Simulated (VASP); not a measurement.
# TePb (Fm-3m) in VASP: G0W0 quasiparticle levels with LDA

Aim: the G0W0 quasiparticle levels of TePb with LDA.

All numbers are computed with VASP 6.6.1; they aren't measurements. Logs are shortened: lines on timing, memory, paths and dates and some standing lists are left out, and cuts for length are marked.

## Step 1: The cell of the first run

Symmetry: Fm-3m, No. 225, cubic system. Conventional cell: a = 6.536 Å, b = 6.536 Å, c = 6.536 Å, α = 90.00°, β = 90.00°, γ = 90.00°. Within 4.3 Å of Te (site symmetry m-3m) lie 6 Pb at 3.27 Å. Within 4.3 Å of Pb (site symmetry m-3m) lie 6 Te at 3.27 Å.

## Step 2: G0W0 quasiparticle levels, LDA

Input file POSCAR:

```
TePb
1.0
    0.0000000000      3.2678555508      3.2678555508
    3.2678555508      0.0000000000      3.2678555508
    3.2678555508      3.2678555508      0.0000000000
Te Pb
1 1
Direct
    0.5000000000      0.5000000000      0.5000000000
    0.0000000000      0.0000000000      0.0000000000
```

Input file INCAR.step1:

```
SYSTEM = TePb
ALGO = Normal ; EDIFF = 1E-8
ENCUT = 500 ; ISMEAR = 0
LASPH = .TRUE. ; LCHARG = .FALSE.
LREAL = .FALSE. ; LWAVE = .TRUE.
NELM = 60 ; PREC = Accurate
SIGMA = 0.01
```

Input file INCAR.step2:

```
SYSTEM = TePb
ALGO = Exact ; EDIFF = 1E-8
ENCUT = 500 ; ISMEAR = 0
ISTART = 1 ; LASPH = .TRUE.
LCHARG = .FALSE. ; LOPTICS = .TRUE.
LREAL = .FALSE. ; LWAVE = .TRUE.
NBANDS = 51 ; NELM = 1
PREC = Accurate ; SIGMA = 0.01
```

Input file INCAR.step3:

```
SYSTEM = TePb
ALGO = EVGW0 ; EDIFF = 1E-8
ENCUT = 500 ; ENCUTGW = 100.0
ISMEAR = 0 ; ISTART = 1
LASPH = .TRUE. ; LCHARG = .FALSE.
LREAL = .FALSE. ; LWAVE = .FALSE.
NBANDS = 51 ; NBANDSGW = 19
NELMGW = 1 ; NOMEGA = 48
PREC = Accurate ; PRECFOCK = Fast
SIGMA = 0.01
```

Input file KPOINTS:

```
k-points
0
G
  2 2 2
  0 0 0
```

Potentials or basis: VASP PAW LDA potentials, release 64 (Te_GW, Pb_d_GW).

On the command line:

```
$ cat potpaw_LDA.64/Te_GW/POTCAR potpaw_LDA.64/Pb_d_GW/POTCAR > POTCAR
$ cp INCAR.step1 INCAR
$ mpirun -np 1 vasp_std > vasp.out
$ cp INCAR.step2 INCAR
$ mpirun -np 1 vasp_std > vasp.out
$ cp INCAR.step3 INCAR
$ mpirun -np 1 vasp_std > vasp.out
```

OUTCAR:

```text
SYSTEM = TePb
   EDIFF = 1E-8
   ENCUT = 500
   ENCUTGW = 100.0
   ISMEAR = 0
   ISTART = 1
   LASPH = .TRUE.
   LREAL = .FALSE.
   NELMGW = 1
   PREC = Accurate
   PRECFOCK = Fast

 ion  position               nearest neighbor table
   1  0.500  0.500  0.500-   2 3.27   2 3.27   2 3.27   2 3.27   2 3.27   2 3.27
   2  0.000  0.000  0.000-   1 3.27   1 3.27   1 3.27   1 3.27   1 3.27   1 3.27

  LATTYP: Found a face centered cubic cell.
 ALAT       =     6.5357111016

  Lattice vectors:

 A1 = (   0.0000000000,   3.2678555508,   3.2678555508)
 A2 = (   3.2678555508,   0.0000000000,   3.2678555508)
 A3 = (   3.2678555508,   3.2678555508,   0.0000000000)

Analysis of symmetry for initial positions (statically):
=====================================================================
 Subroutine PRICEL returns:
 Original cell was already a primitive cell.

 Routine SETGRP: Setting up the symmetry group for a
 face centered cubic supercell.

 Subroutine GETGRP returns: Found 48 space group operations
 (whereof 48 operations were pure point group operations)
 out of a pool of 48 trial point group operations.

The static configuration has the point symmetry O_h .

Analysis of symmetry for dynamics (positions and initial velocities):
=====================================================================
 Subroutine PRICEL returns:
 Original cell was already a primitive cell.

 Routine SETGRP: Setting up the symmetry group for a
 face centered cubic supercell.

 Subroutine GETGRP returns: Found 48 space group operations
 (whereof 48 operations were pure point group operations)
 out of a pool of 48 trial point group operations.

The dynamic configuration has the point symmetry O_h .

 Subroutine INISYM returns: Found 48 space group operations
 (whereof 48 operations are pure point group operations),
 and found     1 'primitive' translations

----------------------------------------------------------------------------------------

                                     Primitive cell

  volume of cell :      69.7941

  direct lattice vectors                    reciprocal lattice vectors
     0.000000000  3.267855551  3.267855551    -0.153005539  0.153005539  0.153005539
     3.267855551  0.000000000  3.267855551     0.153005539 -0.153005539  0.153005539
     3.267855551  3.267855551  0.000000000     0.153005539  0.153005539 -0.153005539

  length of vectors
     4.621445640  4.621445640  4.621445640     0.265013367  0.265013367  0.265013367

  position of ions in fractional coordinates (direct lattice)
     0.500000000  0.500000000  0.500000000
     0.000000000  0.000000000  0.000000000

  ion indices of the primitive-cell ions
   primitive index   ion index
                 1           1
                 2           2

----------------------------------------------------------------------------------------

 KPOINTS: k-points

Automatic generation of k-mesh.
 Grid dimensions read from file:
 generate k-points for:    2    2    2

 Generating k-lattice:

  Cartesian coordinates                     Fractional coordinates (reciprocal lattice)
    -0.076502770  0.076502770  0.076502770     0.500000000  0.000000000  0.000000000
     0.076502770 -0.076502770  0.076502770     0.000000000  0.500000000  0.000000000
     0.076502770  0.076502770 -0.076502770     0.000000000  0.000000000  0.500000000

  Length of vectors
     0.132506684  0.132506684  0.132506684

  Shift w.r.t. Gamma in fractional coordinates (k-lattice)
     0.000000000  0.000000000  0.000000000

 Subroutine IBZKPT returns following result:
 ===========================================

 Found      3 irreducible k-points:

 Following reciprocal coordinates:
            Coordinates               Weight
  0.000000  0.000000  0.000000      1.000000
  0.500000  0.000000  0.000000      4.000000
  0.500000  0.500000  0.000000      3.000000
   k-points           NKPTS =      3   k-points in BZ     NKDIM =      8   number of bands    NBANDS=     51
   number of dos      NEDOS =    301   number of ions     NIONS =      2
   total plane-waves  NPLWV =  46656
   dimension x,y,z NGX =    36 NGY =   36 NGZ =   36
   dimension x,y,z NGXF=    72 NGYF=   72 NGZF=   72
   ions per type =               1   1
   NGX,Y,Z   is equivalent  to a cutoff of  12.95, 12.95, 12.95 a.u.
   NGXF,Y,Z  is equivalent  to a cutoff of  25.90, 25.90, 25.90 a.u.
 SYSTEM =  TePb
   PREC   = accura    normal or accurate (medium, high low for compatibility)
   ISTART =      1    job   : 0-new  1-cont  2-samecut
   ICHARG =      0    charge: 1-file 2-atom 10-const
   ISPIN  =      1    spin polarized calculation?
   LNONCOLLINEAR =      F non collinear calculations
   LSORBIT =      F    spin-orbit coupling
   LASPH  =      T    aspherical Exc in radial PAW
   ENCUT  =  500.0 eV  36.75 Ry    6.06 a.u.   8.43  8.43  8.43*2*pi/ulx,y,z
   NELM   =     60;   NELMIN=  2; NELMDL=  0     # of ELM steps
   EDIFF  = 0.1E-07   stopping-criterion for ELM
   LREAL  =      F    real-space projection
   EDIFFG = 0.1E-06   stopping-criterion for IOM
   NSW    =      0    number of steps for IOM
   IBRION =     -1    ionic relax: 0-MD 1-quasi-New 2-CG
   NFREE  =      0    steps in history (QN), initial steepest desc. (CG)
   ISIF   =      0    stress and relaxation
   ISYM   =      3    0-nonsym 1-usesym 2-fastsym
   POTIM  = 0.5000    time-step for ionic-motion
   TEBEG  =    0.0;   TEEND  =   0.0 temperature during run
   PSTRESS=    0.0 pullay stress
   NELECT =      22.0000    total number of electrons
   NUPDOWN=      -1.0000    fix difference up-down
   EMIN   =  10.00;   EMAX   =-10.00  energy-range for DOS
   EFERMI =   0.00;   METHOD = LEGACY
   ISMEAR =     0;   SIGMA  =   0.01  broadening in eV -4-tet -1-fermi 0-gaus
   EFERMI_NEDOS =   21; number of points for ismear=-14 and -15
   IALGO  =     38    algorithm
   IMIX   =      4    mixing-type and parameters
     AMIX     =   0.40;   BMIX     =  1.00
     AMIX_MAG =   1.60;   BMIX_MAG =  1.00
  volume/ion in A,a.u.               =      34.90       235.50
  Fermi-wavevector in a.u.,A,eV,Ry     =   1.114148  2.105434 16.889262  1.241326
  Thomas-Fermi vector in A             =   2.250740
   LORBIT       =      0    0 simple, 1 ext, 2 COOP (PROOUT), +10 PAW based schemes
   GGA     = CA    functional components
   LHFCALC =     T    Hartree Fock is set to
   PRECFOCK=fast      Normal, Fast or Accurate (Low or Medium for compatibility)
   ENCUT4O =  -1.0   cutoff for four orbital integrals eV
   NKREDX  =     1    reduce k-point grid by
   NKREDY  =     1    reduce k-point grid by
   NKREDZ  =     1    reduce k-point grid by
   AEXX    =    1.0000 exact exchange contribution
   HFSCREEN=    0.0000 screening length (either q_TF or 0.3 A-1)
   HFSCREENC=   0.0000 screening length for correlation (either q_TF or 0.3 A-1)
   ENCUTFOCK=  -1.0 apply spherical cutoff to Coloumb kernel
   IVDW    =     0    specifies the selected vdW correction
   LEPSILON=     F    determine dielectric tensor
   LRPA    =     F    only Hartree local field effects (RPA)
   LRPAFORCE           =     F    calculate RPA forces
   ENCUTGW             = 100.0    cutoff for response function in eV
   ENCUTGWSOFT         =  80.0    soft cutoff for Coulomb kernel in GW response function in eV
   ENCUTLF             =  -1.0    cutoff for local field effects
   NELMGW              =     1    number of iterations in solving QP/BSE equation
   NELMHF              =     1    number of iterations in the inner HF iteration
   NKREDLFX            =     1    NKREDLFY  =   1   NKREDLFZ  =   1
 non-spin polarized calculation
 Gauss-broadening in eV      SIGMA  =   0.01
  energy-cutoff  :      500.00
  volume of cell :       69.79
 maximum number of plane-waves:      1807
 NGX is ok and might be reduce to    36
  NGX = 18; NGY = 18; NGZ = 18
   NGX = 17   NGY = 17   NGZ = 17
 maximum number of plane-waves:       169
 NGX is ok and might be reduce to    16

 QP shifts <psi_nk| G(iteration)W_0 |psi_nk>: iteration 1
 for sc-GW calculations column KS-energies equals QP-energies in previous step
 and V_xc(KS)=  KS-energies - (<T + V_ion + V_H > + <T+V_H+V_ion>^1  + <V_x>^1)

 k-point   1 :       0.0000    0.0000    0.0000
  band No.  KS-energies  QP-energies   sigma(KS)   V_xc(KS)     V^pw_x(r,r')   Z            occupation Imag(sigma)

      1    -135.5222    -163.5726     -29.0882       6.2325     -36.1545       0.7942       2.0000       1.0655
      2     -13.4334     -21.7174     -19.9782      -9.8356     -25.2822       0.8168       2.0000       0.9769
      3     -13.4334     -21.7174     -19.9782      -9.8356     -25.2822       0.8168       2.0000       0.9769
      4     -13.4334     -21.7174     -19.9782      -9.8356     -25.2822       0.8168       2.0000       0.9769
      5     -13.4334     -21.7174     -19.9782      -9.8356     -25.2822       0.8168       2.0000       0.9769
      6     -13.4334     -21.7174     -19.9782      -9.8356     -25.2822       0.8168       2.0000       0.9769
[... 11 lines left out ...]
     18      10.8295      11.3972      -5.9398      -6.6101      -1.5863       0.8469       0.0000      -0.7432
     19      10.8497      11.5160      -7.3508      -8.1333      -3.2781       0.8514       0.0000      -0.6797

 k-point   2 :       0.5000    0.0000    0.0000
  band No.  KS-energies  QP-energies   sigma(KS)   V_xc(KS)     V^pw_x(r,r')   Z            occupation Imag(sigma)

      1    -135.5220    -163.6256     -29.0883       6.2338     -36.1544       0.7956       2.0000       1.0655
      2     -13.4465     -21.7399     -19.9890      -9.8513     -25.3166       0.8181       2.0000       0.9994
      3     -13.4465     -21.7399     -19.9890      -9.8513     -25.3166       0.8181       2.0000       0.9994
      4     -13.4308     -21.7062     -19.9582      -9.8210     -25.2493       0.8163       2.0000       0.9678
      5     -13.4172     -21.7143     -19.9910      -9.8317     -25.2880       0.8167       2.0000       0.9672
      6     -13.4172     -21.7143     -19.9910      -9.8317     -25.2880       0.8167       2.0000       0.9672
[... 11 lines left out ...]
     18      12.9120      13.8624      -7.6114      -8.7389      -3.3803       0.8428       0.0000      -0.7501
     19      13.9194      14.6364      -7.3458      -8.1885      -2.8180       0.8507       0.0000      -0.9392

 k-point   3 :       0.5000    0.5000    0.0000
  band No.  KS-energies  QP-energies   sigma(KS)   V_xc(KS)     V^pw_x(r,r')   Z            occupation Imag(sigma)

      1    -135.5220    -163.5552     -29.0883       6.2341     -36.1544       0.7936       2.0000       1.0655
      2     -13.4791     -21.7159     -19.9116      -9.8648     -25.2777       0.8198       2.0000       1.0408
      3     -13.4416     -21.7212     -19.9429      -9.8175     -25.2302       0.8177       2.0000       0.9689
      4     -13.4240     -21.7091     -20.0211      -9.8596     -25.3488       0.8153       2.0000       0.9891
      5     -13.4107     -21.6878     -19.9878      -9.8275     -25.2800       0.8146       2.0000       0.9611
      6     -13.4107     -21.6878     -19.9878      -9.8275     -25.2800       0.8146       2.0000       0.9611
[... 11 lines left out ...]
     18      14.3080      15.2485      -7.2785      -8.3829      -2.9067       0.8516       0.0000      -0.9157
     19      15.0262      16.1399      -6.8318      -8.1450      -2.2091       0.8481       0.0000      -0.9244
```

It took 86 s on 1 thread of Intel Xeon Platinum 8375C at 2.90GHz (Ice Lake), shared host; peak memory 0.6 GiB.

What came out:

```
Quasiparticle gap                                   : 1.22 eV
Least direct quasiparticle gap                      : 1.22 eV
Band gap of the starting levels on the mesh         : 0.50 eV
Least direct gap of the starting levels on the mesh : 0.50 eV
```

Caveat: the k points lie up to 0.83 Å⁻¹ apart; screening cutoff and mesh are small and nothing is extrapolated, so the quasiparticle values aren't converged; spin-orbit coupling is left out, which moves the levels of the heavy elements.

Checking the settings:

The output of the VASP run above holds a warning:

```
Automatic setting of frequency mesh for GW failed. Frequency mesh
properly not suitable for determining QP energies. Consider
increasing number of kpoints.
```

The frequency grid, with NOMEGA = 48 and OMEGAMAX left to VASP, is too coarse for a Kohn–Sham gap of 0.50 eV. The warning speaks of k-points, but it appears when OMEGAMAX/NOMEGA is more than about half the Kohn–Sham gap, and a denser frequency grid ends it on the same k mesh.

The run was repeated with these lines in the INCAR, all else as before:

```
NOMEGA = 144
OMEGAMAX = 30
```

The warning no longer appears. A third run, with NOMEGA = 240, tests whether that is enough.

|  | first run | second run | third run |
| --- | --- | --- | --- |
| quasiparticle gap (eV) | 1.22 | 0.91 | 0.91 |

The coarse grid made the gap 0.31 eV too wide. Refining further doesn't move it, so about 0.91 eV is the value to keep from these settings. The k mesh, the bands and the response cutoff are unchanged, so this says nothing about their convergence.

All runs used VASP 6.6.1, the later ones in a build with local bug fixes that don't change this comparison. The second took 48 s on one core of an Intel Xeon Platinum 8259CL, on a shared host.
